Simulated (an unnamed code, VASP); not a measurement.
# PtS2 in two plane-wave programs

Aim: how closely do two programs agree when they are given the same cell, functional and k mesh? The cell is taken from a series of runs on this material, whose earlier steps may have relaxed, scaled, displaced or heated it; both programs get it as it stands.

Method: plane waves, with VASP 6.6.1 beside it; PBE, in the unnamed code.

## 1. Set-up

The cell holds 3 atoms: 1 Pt and 2 S. Cell: a = 3.487 Å, b = 3.487 Å, c = 30.000 Å, α = 90.0°, β = 90.0°, γ = 120.0°. It derives from PtS2. Vacuum lies along c.

## 2. The unnamed code: zone-centre phonons, PBE

The unnamed code runs on its PAW soft_1 files.

Second derivatives magnify differences that forces hide, and they need a tight electronic threshold.

Contents of input.yaml:

```yaml
crystal:
  lattice:
    - [3.4867210453, 0.0, 0.0]
    - [-1.7433605227, 3.0195890011, 0.0]
    - [0.0, 0.0, 30.0]
  atoms:
    - { symbol: Pt, position: [0.3333333333, 0.6666666667, 0.3333333333] }
    - { symbol: S, position: [0.6666666667, 0.3333333333, 0.3795907371] }
    - { symbol: S, position: [0.6666666667, 0.3333333333, 0.2870759295] }
  periodic: [true, true, false]
kpoints:
  mp_grid: { grid: [18, 18, 1] }
hamiltonian:
  xc: pbe
  pseudopotentials: { kind: paw, paw: { folder: soft_1 } }
scf:
  occupations: { method: methfessel_paxton, width: 0.2 }
output:
  eigenvalues: true
phonons:
  method: dfpt
```

Launch:

```sh
> dft run input.yaml --threads 4 --pin off --max-ram 16384MiB --backend cpu --events-out ev --progress --plain --runs-dir out
```

Numbers of over 12 decimals in the logs are rounded to 6 here.

The program printed:

```text
Engine: dft, aarch64-unknown-linux-gnu
Pseudopotentials: kind: paw
Pseudopotential: Pt, paw, valence charge 18, recommended cutoff 420 eV (normal), soft_1/Pt.paw
Pseudopotential: S, paw, valence charge 6, recommended cutoff 420 eV (normal), soft_1/S.paw
Functional definition: PBE
  parameter kappa = 0.804
  parameter beta = 0.066725
  exchange = pbe_x(kappa = kappa, mu = beta*pi^2/3)
  correlation = pbe_c(beta = beta)
Crystal: 3 atoms, lattice volume = 315.854 Å³
Basis set: ecut = 420 eV, 6167 PW (Γ), exchange–correlation on 48×48×432 points (8 copies of the dense FFT grid, shifted against one another)
Bands: 19, of which v1, the nominal top of the filled ones, is band 15 counted from 1 (14 counted from 0)
Symmetry: 12 space group operations
k-points: 91 of 324 (irreducible under 2 space group operations, time reversal used)
Non-local potential: Pt, projectors of the file, l = 0: 3, l = 1: 2, l = 2: 2, l = 3: 1
Non-local potential: S, projectors of the file, l = 0: 2, l = 1: 2, l = 2: 1
PAW form: soft (Blöchl's): semilocal exchange-correlation on the pseudo side does not see the compensation charge
PAW one-centre angular grid: Pt, 590 points (default); XC on 64 Gauss nodes
PAW one-centre angular grid: S, 110 points (default); XC on 64 Gauss nodes
Initial density: superposition of atomic densities (neutral atoms: chi_scale 0, normalization atom)
Initial wavefunctions: pseudopotential atomic-orbital guess
Functional: x = pbe(κ = 0.804, μ = 0.219515), c = pbe(β = 0.066725)
SCF iter   1: F=—  HF=-14329.162114 eV  |F-HF|=—  |Δ(HF+E_count)|=         —  Δρ=3.81e-2  dr2=6.15e0  ethr=3.10e-3  ⟨swp⟩=15.3  Hψ=16639  notcnv=0
preconditioner: auto → LDOS  [metal: Δε(μ)=0.035 eV  Ē_g=8.554 eV  σ=0.200 eV  W_gap=0.15  n_scr=16 (ndim 8)  ℏωp=9.8 eV  f_vac=0.778  D(μ)=2.94/eV (n_scr^D=12)  β→1.0]
SCF iter   2: F=—  HF=-14328.298563 eV  |F-HF|=—  |Δ(HF+E_count)|=   8.64e-1  S|Δr|=    0.00e0  Δρ=1.09e-2  dr2=7.43e-1  ethr=3.10e-3  ⟨swp⟩=3.1  Hψ=4665  notcnv=0
SCF iter   3: F=—  HF=-14328.210730 eV  |F-HF|=—  |Δ(HF+E_count)|=   8.78e-2  S|Δr|=    0.00e0  Δρ=7.51e-3  dr2=2.26e-1  ethr=2.48e-3  ⟨swp⟩=4.2  Hψ=4940  notcnv=0
SCF iter   4: F=—  HF=-14328.149875 eV  |F-HF|=—  |Δ(HF+E_count)|=   6.09e-2  S|Δr|=    0.00e0  Δρ=1.29e-3  dr2=1.39e-2  ethr=7.53e-4  ⟨swp⟩=3.3  Hψ=4581  notcnv=0
SCF iter   5: F=—  HF=-14328.147896 eV  |F-HF|=—  |Δ(HF+E_count)|=   1.98e-3  S|Δr|=    0.00e0  Δρ=3.00e-4  dr2=1.48e-4  ethr=4.63e-5  ⟨swp⟩=3.4  Hψ=4043  notcnv=0
SCF iter   6: F=—  HF=-14328.148084 eV  |F-HF|=—  |Δ(HF+E_count)|=   1.88e-4  S|Δr|=    0.00e0  Δρ=4.98e-5  dr2=8.47e-6  ethr=4.92e-7  ⟨swp⟩=3.5  Hψ=4180  notcnv=0
SCF iter   7: F=—  HF=-14328.148100 eV  |F-HF|=—  |Δ(HF+E_count)|=   1.58e-5  S|Δr|=    0.00e0  Δρ=1.48e-5  dr2=8.12e-7  ethr=2.82e-8  ⟨swp⟩=3.4  Hψ=3961  notcnv=0
SCF iter   8: F=—  HF=-14328.148204 eV  |F-HF|=—  |Δ(HF+E_count)|=   1.04e-4  S|Δr|=    0.00e0  Δρ=3.92e-6  dr2=4.34e-8  ethr=2.71e-9  ⟨swp⟩=3.3  Hψ=3779  notcnv=0
SCF iter   9: F=—  HF=-14328.148204 eV  |F-HF|=—  |Δ(HF+E_count)|=   1.46e-7  S|Δr|=    0.00e0  Δρ=9.17e-7  dr2=2.15e-9  ethr=1.45e-10  ⟨swp⟩=3.8  Hψ=4430  notcnv=0
SCF iter  10: F=—  HF=-14328.148204 eV  |F-HF|=—  |Δ(HF+E_count)|=   6.01e-9  S|Δr|=    0.00e0  Δρ=2.06e-7  dr2=1.07e-10  ethr=7.17e-12  ⟨swp⟩=3.9  Hψ=4529  notcnv=0
SCF iter  11: F=—  HF=-14328.148204 eV  |F-HF|=—  |Δ(HF+E_count)|=   1.74e-9  S|Δr|=    0.00e0  Δρ=4.44e-8  dr2=1.46e-11  ethr=1.00e-12  ⟨swp⟩=18.3  Hψ=16451  notcnv=0
SCF iter  12: F=-14328.148204 eV  HF=-14328.148204 eV  |F-HF|=3.46e-11  |Δ(HF+E_count)|=  2.06e-10  S|Δr|=    0.00e0  Δρ=8.86e-9  dr2=3.82e-13  ethr=1.00e-12  ⟨swp⟩=9.1  Hψ=10713  notcnv=0
SCF 1 converged in 12 iterations: F = -14328.148204 eV  dr2 = 3.82e-13
  greatest PAW one-centre occupation: 1.000 electrons in one spin orbital (limit 2), on the Pt atom at site 0 (counted from 0), in its partial waves of l = 0
DFPT response loops at Γ: preconditioner auto → none (partly filled bands, converged f_vac=0.779); β = 0.50; Broyden in place of MSR1
SCF converged after 12 iterations
Stability not checked: this state was not tested for a lower state beside it, because cold or Methfessel-Paxton smearing, or corrected tetrahedra, fill the levels in a way that the test cannot read (fill_not_monotonic; see scf.lower_state_search)
Free energy (F): -14328.148204 eV
Harris-Foulkes:  -14328.148204 eV  (|F-HF|=3.46e-11)
Internal energy: -14328.146066 eV  (E = F + TS)
E sigma→0 (E₀):  -14328.147670 eV
Entropy (-TS):   -0.002137 eV (-0.712 meV/atom)
Fermi energy:    -5.190061 eV
--- Per-component energies (eV) ---
  E_band       = -797.701056
  E_kinetic    = 803.148597
  E_local      = -51473.930043  (includes V_loc(G=0)·N_el)
  E_nonlocal   = 273.050494
  E_hartree    = 25184.803760
  E_xc         = -407.244870
  E_vxc        = -432.971476  (∫ρ·V_xc dr)
  E_paw        = -10700.659540  (= ΣΔE_a)
  E_vpaw       = -336.607253  (= ΣTr[D̂ρ^β])
  E_aug_tail   = 0.001114  (compensation charges beyond the density's cutoff)
  E_ewald      = 21992.684421
  E_smearing   = -0.002137  (= −TS)
  E_closure    = -0.000000  (closes the sum)
  Σ components = -14328.148204   (vs F -14328.148204, Δ=0.00e0)
--- Band table (eV; the first three rows and the last of 91) ---
  k-point 0: bands = [... 11 lower, -7.5409, -6.7713, -4.8873, -4.8873, -4.4973, -4.4973, -2.1717, -0.4507]
  k-point 1: bands = [... 11 lower, -7.5842, -6.7356, -4.9807, -4.8463, -4.6239, -4.5640, -1.9853, -0.4031]
  k-point 2: bands = [... 11 lower, -7.7150, -6.6643, -5.1892, -4.9158, -4.7520, -4.7321, -1.5279, -0.2638]
  k-point 90: bands = [... 11 lower, -8.7854, -7.8853, -7.5968, -5.9386, -4.7201, -3.8604, -0.4300, 1.2437]
--- Phonons (Γ-DFPT): 4 representative perturbations + reference, on 91 of 324 k-points (Σ response iterations 22) ---
  k mesh reduced under 2 symmetry operations, with k and −k counted as one. Each operation leaves every solved perturbation unchanged. A smaller set is not used because it would not reduce the number of displacements times k-points to solve
  ASR residual: 1.782e-5 → 0.000e0 eV/Å²; symmetrization residual: 1.491e-5 eV/Å²
  ASR residual per site (eV/Å²): 1.78e-5 1.56e-5 1.56e-5
  Γ frequencies (cm⁻¹): -65.03 -65.03 0.00 0.00 0.00 82.38 127.09 127.09 306.67
  non-analytic LO–TO correction: not included (Born effective charges unavailable; polar crystals: no LO–TO splitting at Γ)
```

Run time: 2.9 min. Hardware: 4 threads of Arm Neoverse N1, shared host; peak memory 1.9 GiB.

The column dr2 measures how far the density is from self-consistency, as an energy; F and HF (Harris–Foulkes) agree once it is small.

[end of part 1 of 2]

[Lines on the potential files, build, host, timing and source positions are cut from VASP's logs without a mark.]

[Logs are printed without paths, hosts, clocks, repeated set-up lines and the standing remarks that a program may print on its own settings, such as how far it seeks lower states.]

[Hosts, paths, dates, database ids (printed as entryN), source tags and the programs' standing remarks are cut or masked in the printed files.]

[VASP runs that did not converge can be left out without a line of their own.]
